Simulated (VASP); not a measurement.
CaSe:

```
Ca Se
1.0
     3.63478    0.00000    0.00000
     0.00000    3.63478    0.00000
     0.00000    0.00000    3.63478
Ca Se
1 1
Direct
  0.00000 0.00000 0.00000
  0.50000 0.50000 0.50000
```

Base run:

- Program: VASP 6.6.1
- Functional: r2SCAN
- Potentials or basis: VASP PAW PBE potentials, release 64 (Ca_sv, Se)
- Cutoff: 520 eV
- k mesh: 6 × 6 × 6
- Occupations: gaussian, width 0.01 eV
- Spin: no spin polarisation

Its results: band gap on the k mesh 1.24 eV; electronic dielectric tensor (diagonal) 6.29.

Problem. The run is repeated on the same cell with these changes: functional from r2SCAN to PBE. What comes out?

Solution. Band gap on the k mesh 0.76 eV; electronic dielectric tensor (diagonal) 8.57.

Caveats: the structure was generated, so it needn't be the stable form of CaSe; semilocal functionals underestimate gaps, and a narrow one can read as zero (at least some runs).

A k mesh can miss the band edges.

Timing: of two timed runs behind this (inputs of 2 atoms), the shorter took 8.9 min of wall time and the longer 64 min, on one MPI rank of virtual AMD Turin. Launch command: `mpirun -np 1 vasp_std > vasp.out`. The hosts were shared with other jobs, which can slow a run.

Refining the calculation:

The output of one of the VASP runs behind these results (CaSe, r2SCAN, 6×6×6 mesh) holds a warning:

```
One or more components of EFIELD_PEAD are too large for comfort. In
all probability, you are too near to the onset of Zener tunneling.
Possible SOLUTIONS:
) Choose a smaller electric field.
) Use a less dense grid of k-points.
```

The finite field is too strong for this gap and k mesh. Near the onset of Zener tunnelling the polarised state is no longer stable, and the response needn't be linear. A weaker field also needs a tight EDIFF, as the signal shrinks with it.

So the calculation was run again with this line in the INCAR, and nothing else changed:

```
EFIELD_PEAD = 0.002 0.002 0.002
```

The warning no longer appears.

|  | first run | second run |
| --- | --- | --- |
| electronic dielectric constant, mean of the diagonal | 6.29 | 6.18 |
| largest Born charge in size, mean of the diagonal (e) | 2.72 | 2.65 |

With the change the largest Born charge falls by 0.07 e and the dielectric constant falls by 0.11 (1.7 %). The weaker field's signal is nearer the noise of the electronic convergence, so the difference is a guide to the uncertainty rather than a correction.

Both runs used VASP 6.6.1, the later one in a build with local bug fixes that don't change this comparison. The second took 7.9 min on one core of an Intel Xeon 6975P-C, on a shared host.
